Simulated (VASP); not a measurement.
# GaN (Fm-3m) in VASP: settings compared, part 2 of 2

VASP 6.6.1. The steps go on from the part before.

### 3 G0W0 quasiparticle levels, PBE

POSCAR reads:

```
GaN
1.0
    0.0000000000      2.1352350000      2.1352350000
    2.1352350000      0.0000000000      2.1352350000
    2.1352350000      2.1352350000      0.0000000000
Ga N
1 1
Direct
    0.0000000000      0.0000000000      0.0000000000
    0.5000000000      0.5000000000      0.5000000000
```

INCAR.step1 reads:

```
SYSTEM = GaN
  ALGO = Normal
  EDIFF = 1E-8
  ENCUT = 450
  GGA = PE
  ISMEAR = 0
  LASPH = .True.
  LCHARG = .False.
  LREAL = .False.
  LWAVE = .True.
  NELM = 60
  PREC = Accurate
  SIGMA = 0.01
```

INCAR.step2 reads:

```
SYSTEM = GaN
  ALGO = Exact
  EDIFF = 1E-8
  ENCUT = 450
  GGA = PE
  ISMEAR = 0
  ISTART = 1
  LASPH = .True.
  LCHARG = .False.
  LOPTICS = .True.
  LREAL = .False.
  LWAVE = .True.
  NBANDS = 173
  NELM = 1
  PREC = Accurate
  SIGMA = 0.01
```

INCAR.step3 reads:

```
SYSTEM = GaN
  ALGO = EVGW0
  EDIFF = 1E-8
  ENCUT = 450
  ENCUTGW = 240
  GGA = PE
  ISMEAR = 0
  ISTART = 1
  LASPH = .True.
  LCHARG = .False.
  LREAL = .False.
  LWAVE = .False.
  NBANDS = 173
  NBANDSGW = 17
  NELMGW = 1
  NOMEGA = 50
  PREC = Accurate
  PRECFOCK = Fast
  SIGMA = 0.01
```

KPOINTS reads:

```
k-points
0
Gamma
  6 6 6
  0 0 0
```

Potentials or basis: VASP PAW PBE potentials, release 64 (Ga_d_GW, N_GW).

The run is started by

```bash
$ cat potpaw_PBE.64/Ga_d_GW/POTCAR potpaw_PBE.64/N_GW/POTCAR > POTCAR
$ cp INCAR.step1 INCAR
$ mpirun -np 1 vasp_std > vasp.out
$ cp INCAR.step2 INCAR
$ mpirun -np 1 vasp_std > vasp.out
$ cp INCAR.step3 INCAR
$ mpirun -np 1 vasp_std > vasp.out
```

OUTCAR:

```text
SYSTEM = GaN
   EDIFF = 1E-8
   ENCUT = 450
   ENCUTGW = 240
   GGA = PE
   ISMEAR = 0
   ISTART = 1
   LASPH = .True.
   LREAL = .False.
   NELMGW = 1
   PREC = Accurate
   PRECFOCK = Fast

 ion  position               nearest neighbor table
   1  0.000  0.000  0.000-   2 2.14   2 2.14   2 2.14   2 2.14   2 2.14   2 2.14
   2  0.500  0.500  0.500-   1 2.14   1 2.14   1 2.14   1 2.14   1 2.14   1 2.14

  LATTYP: Found a face centered cubic cell.
 ALAT       =     4.2704700000

  Lattice vectors:

 A1 = (   0.0000000000,   2.1352350000,   2.1352350000)
 A2 = (   2.1352350000,   0.0000000000,   2.1352350000)
 A3 = (   2.1352350000,   2.1352350000,   0.0000000000)

Analysis of symmetry for initial positions (statically):
=====================================================================
 Subroutine PRICEL returns:
 Original cell was already a primitive cell.

 Routine SETGRP: Setting up the symmetry group for a
 face centered cubic supercell.

 Subroutine GETGRP returns: Found 48 space group operations
 (whereof 48 operations were pure point group operations)
 out of a pool of 48 trial point group operations.

The static configuration has the point symmetry O_h .

Analysis of symmetry for dynamics (positions and initial velocities):
=====================================================================
 Subroutine PRICEL returns:
 Original cell was already a primitive cell.

 Routine SETGRP: Setting up the symmetry group for a
 face centered cubic supercell.

 Subroutine GETGRP returns: Found 48 space group operations
 (whereof 48 operations were pure point group operations)
 out of a pool of 48 trial point group operations.

The dynamic configuration has the point symmetry O_h .

 Subroutine INISYM returns: Found 48 space group operations
 (whereof 48 operations are pure point group operations),
 and found     1 'primitive' translations

----------------------------------------------------------------------------------------

                                     Primitive cell

  volume of cell :      19.4700

  direct lattice vectors                    reciprocal lattice vectors
     0.000000000  2.135235000  2.135235000    -0.234166263  0.234166263  0.234166263
     2.135235000  0.000000000  2.135235000     0.234166263 -0.234166263  0.234166263
     2.135235000  2.135235000  0.000000000     0.234166263  0.234166263 -0.234166263

  length of vectors
     3.019678296  3.019678296  3.019678296     0.405587864  0.405587864  0.405587864

  position of ions in fractional coordinates (direct lattice)
     0.000000000  0.000000000  0.000000000
     0.500000000  0.500000000  0.500000000

  ion indices of the primitive-cell ions
   primitive index   ion index
                 1           1
                 2           2

----------------------------------------------------------------------------------------

 KPOINTS: k-points

Automatic generation of k-mesh.
 Grid dimensions read from file:
 generate k-points for:    6    6    6

 Generating k-lattice:

  Cartesian coordinates                     Fractional coordinates (reciprocal lattice)
    -0.039027710  0.039027710  0.039027710     0.166666667  0.000000000  0.000000000
     0.039027710 -0.039027710  0.039027710     0.000000000  0.166666667  0.000000000
     0.039027710  0.039027710 -0.039027710     0.000000000  0.000000000  0.166666667

  Length of vectors
     0.067597977  0.067597977  0.067597977

  Shift w.r.t. Gamma in fractional coordinates (k-lattice)
     0.000000000  0.000000000  0.000000000

 Subroutine IBZKPT returns following result:
 ===========================================

 Found     16 irreducible k-points:

 Following reciprocal coordinates:
            Coordinates               Weight
  0.000000  0.000000  0.000000      1.000000
  0.166667  0.000000  0.000000      8.000000
  0.333333  0.000000  0.000000      8.000000
  0.500000  0.000000  0.000000      4.000000
  0.166667  0.166667  0.000000      6.000000
  0.333333  0.166667  0.000000     24.000000
[... 8 lines left out ...]
 -0.333333  0.333333  0.166667     24.000000
 -0.333333  0.500000  0.166667     12.000000
   k-points           NKPTS =     16   k-points in BZ     NKDIM =    216   number of bands    NBANDS=    173
   number of dos      NEDOS =    301   number of ions     NIONS =      2
   total plane-waves  NPLWV =  13824
   dimension x,y,z NGX =    24 NGY =   24 NGZ =   24
   dimension x,y,z NGXF=    48 NGYF=   48 NGZF=   48
   ions per type =               1   1
   NGX,Y,Z   is equivalent  to a cutoff of  13.21, 13.21, 13.21 a.u.
   NGXF,Y,Z  is equivalent  to a cutoff of  26.43, 26.43, 26.43 a.u.
 SYSTEM =  GaN
   PREC   = accura    normal or accurate (medium, high low for compatibility)
   ISTART =      1    job   : 0-new  1-cont  2-samecut
   ICHARG =      0    charge: 1-file 2-atom 10-const
   ISPIN  =      1    spin polarized calculation?
   LNONCOLLINEAR =      F non collinear calculations
   LSORBIT =      F    spin-orbit coupling
   LASPH  =      T    aspherical Exc in radial PAW
   ENCUT  =  450.0 eV  33.07 Ry    5.75 a.u.   5.22  5.22  5.22*2*pi/ulx,y,z
   NELM   =     60;   NELMIN=  2; NELMDL=  0     # of ELM steps
   EDIFF  = 0.1E-07   stopping-criterion for ELM
   LREAL  =      F    real-space projection
   EDIFFG = 0.1E-06   stopping-criterion for IOM
   NSW    =      0    number of steps for IOM
   IBRION =     -1    ionic relax: 0-MD 1-quasi-New 2-CG
   NFREE  =      0    steps in history (QN), initial steepest desc. (CG)
   ISIF   =      0    stress and relaxation
   ISYM   =      3    0-nonsym 1-usesym 2-fastsym
   POTIM  = 0.5000    time-step for ionic-motion
   TEBEG  =    0.0;   TEEND  =   0.0 temperature during run
   PSTRESS=    0.0 pullay stress
   NELECT =      18.0000    total number of electrons
   NUPDOWN=      -1.0000    fix difference up-down
   EMIN   =  10.00;   EMAX   =-10.00  energy-range for DOS
   EFERMI =   0.00;   METHOD = LEGACY
   ISMEAR =     0;   SIGMA  =   0.01  broadening in eV -4-tet -1-fermi 0-gaus
   EFERMI_NEDOS =   21; number of points for ismear=-14 and -15
   IALGO  =     38    algorithm
   IMIX   =      4    mixing-type and parameters
     AMIX     =   0.40;   BMIX     =  1.00
     AMIX_MAG =   1.60;   BMIX_MAG =  1.00
  volume/ion in A,a.u.               =       9.74        65.70
  Fermi-wavevector in a.u.,A,eV,Ry     =   1.594814  3.013761 34.605481  2.543431
  Thomas-Fermi vector in A             =   2.692830
   LORBIT       =      0    0 simple, 1 ext, 2 COOP (PROOUT), +10 PAW based schemes
   GGA     = PE    functional components
   LHFCALC =     T    Hartree Fock is set to
   PRECFOCK=fast      Normal, Fast or Accurate (Low or Medium for compatibility)
   ENCUT4O =  -1.0   cutoff for four orbital integrals eV
   NKREDX  =     1    reduce k-point grid by
   NKREDY  =     1    reduce k-point grid by
   NKREDZ  =     1    reduce k-point grid by
   AEXX    =    1.0000 exact exchange contribution
   HFSCREEN=    0.0000 screening length (either q_TF or 0.3 A-1)
   HFSCREENC=   0.0000 screening length for correlation (either q_TF or 0.3 A-1)
   ENCUTFOCK=  -1.0 apply spherical cutoff to Coloumb kernel
   IVDW    =     0    specifies the selected vdW correction
   LEPSILON=     F    determine dielectric tensor
   LRPA    =     F    only Hartree local field effects (RPA)
   LRPAFORCE           =     F    calculate RPA forces
   ENCUTGW             = 240.0    cutoff for response function in eV
   ENCUTGWSOFT         = 192.0    soft cutoff for Coulomb kernel in GW response function in eV
   ENCUTLF             =  -1.0    cutoff for local field effects
   NELMGW              =     1    number of iterations in solving QP/BSE equation
   NELMHF              =     1    number of iterations in the inner HF iteration
   NKREDLFX            =     1    NKREDLFY  =   1   NKREDLFZ  =   1
 non-spin polarized calculation
 Gauss-broadening in eV      SIGMA  =   0.01
  energy-cutoff  :      450.00
  volume of cell :       19.47
 maximum number of plane-waves:       444
 NGX is ok and might be reduce to    24
  NGX = 14; NGY = 14; NGZ = 14
   NGX = 11   NGY = 11   NGZ = 11
 maximum number of plane-waves:       174

 QP shifts <psi_nk| G(iteration)W_0 |psi_nk>: iteration 1
 for sc-GW calculations column KS-energies equals QP-energies in previous step
 and V_xc(KS)=  KS-energies - (<T + V_ion + V_H > + <T+V_H+V_ion>^1  + <V_x>^1)

 k-point   1 :       0.0000    0.0000    0.0000
  band No.  KS-energies  QP-energies   sigma(KS)   V_xc(KS)     V^pw_x(r,r')   Z            occupation Imag(sigma)

      1      -9.6828     -10.6997     -15.9862     -14.4862     -24.2772       0.6779       2.0000       0.9521
      2      -6.7680      -9.3422     -25.2089     -21.6623     -35.0173       0.7258       2.0000      -0.0052
      3      -6.7680      -9.3422     -25.2089     -21.6623     -35.0173       0.7258       2.0000      -0.0052
      4      -6.7680      -9.3422     -25.2089     -21.6623     -35.0173       0.7258       2.0000      -0.0052
      5      -6.6802      -9.2860     -25.4346     -21.8491     -35.4557       0.7268       2.0000       0.0457
      6      -6.6802      -9.2860     -25.4346     -21.8491     -35.4557       0.7268       2.0000       0.0457
[... 9 lines left out ...]
     16      22.6828      23.0981     -12.0713     -12.6211      -4.4915       0.7554       0.0000      -0.7367
     17      23.2768      23.2894      -9.0902      -9.1064      -2.4879       0.7822       0.0000      -0.4002
[... 298 lines left out ...]
      1      -8.1130     -10.0174     -21.9974     -19.2483     -31.4526       0.6927       2.0000       0.3145
      2      -6.8519      -9.4056     -24.9951     -21.4737     -34.7554       0.7252       2.0000       0.0003
      3      -6.6925      -9.2744     -25.3515     -21.7945     -35.3770       0.7258       2.0000       0.0588
      4      -6.6458      -9.2191     -25.2821     -21.7404     -35.1010       0.7266       2.0000       0.0009
      5      -6.5111      -9.1123     -25.5405     -21.9735     -35.4174       0.7292       2.0000      -0.0041
      6      -3.9462      -5.5556     -21.9321     -19.7341     -30.2229       0.7322       2.0000       0.2958
[... 9 lines left out ...]
     16      33.8764      34.6714     -13.2991     -14.2560      -5.8406       0.8308       0.0000      -1.6111
     17      35.8062      36.6094     -13.3044     -14.2840      -5.0253       0.8199       0.0000      -1.8838
```

Wall time 6.5 min (1 thread of Intel Xeon 6975P-C (Granite Rapids), shared host); peak memory 0.6 GiB.

What came out:

| Quantity | Value |
| --- | --- |
| Band gap on the k mesh, mean-field level | 0.37 eV, indirect (least direct gap 2.36 eV) |
| Quasiparticle gap | 1.22 eV |
| Least direct quasiparticle gap | 3.30 eV |

Caveat: the k mesh is coarse (spacing up to 0.42 Å⁻¹), so the values aren't converged; screening cutoff and mesh are small and nothing is extrapolated, so the quasiparticle values aren't converged. A k mesh can miss the band edges.

Checking the settings:

There is a warning in the output of one of the VASP runs behind these results (GaN, GW on PBE, 6×6×6 mesh):

```
Automatic setting of frequency mesh for GW failed. Frequency mesh
properly not suitable for determining QP energies. Consider
increasing number of kpoints.
```

The frequency grid, with NOMEGA = 50 and OMEGAMAX left to VASP, is too coarse for a Kohn–Sham gap of 0.37 eV. The warning speaks of k-points, but it appears when OMEGAMAX/NOMEGA is more than about half the Kohn–Sham gap, and a denser frequency grid ends it on the same k mesh.

So the calculation was run again with these lines in the INCAR, and nothing else changed:

```
NOMEGA = 176
OMEGAMAX = 30
```

The warning no longer appears. A third run, with NOMEGA = 272, tests whether that is enough.

|  | first run | second run | third run |
| --- | --- | --- | --- |
| quasiparticle gap (eV) | 1.22 | 1.23 | 1.22 |
| least direct quasiparticle gap (eV) | 3.30 | 3.27 | 3.26 |

Here the coarse grid did little harm: the three values of the gap lie within 0.01 eV, and those of the direct gap within 0.04 eV. That could only be known by checking. The k mesh, the bands and the response cutoff are unchanged, so this says nothing about their convergence.

All runs used VASP 6.6.1, the later ones in a build with local bug fixes that don't change this comparison. The second took 14 min on one core of an Intel Xeon Platinum 8375C, on a shared host.
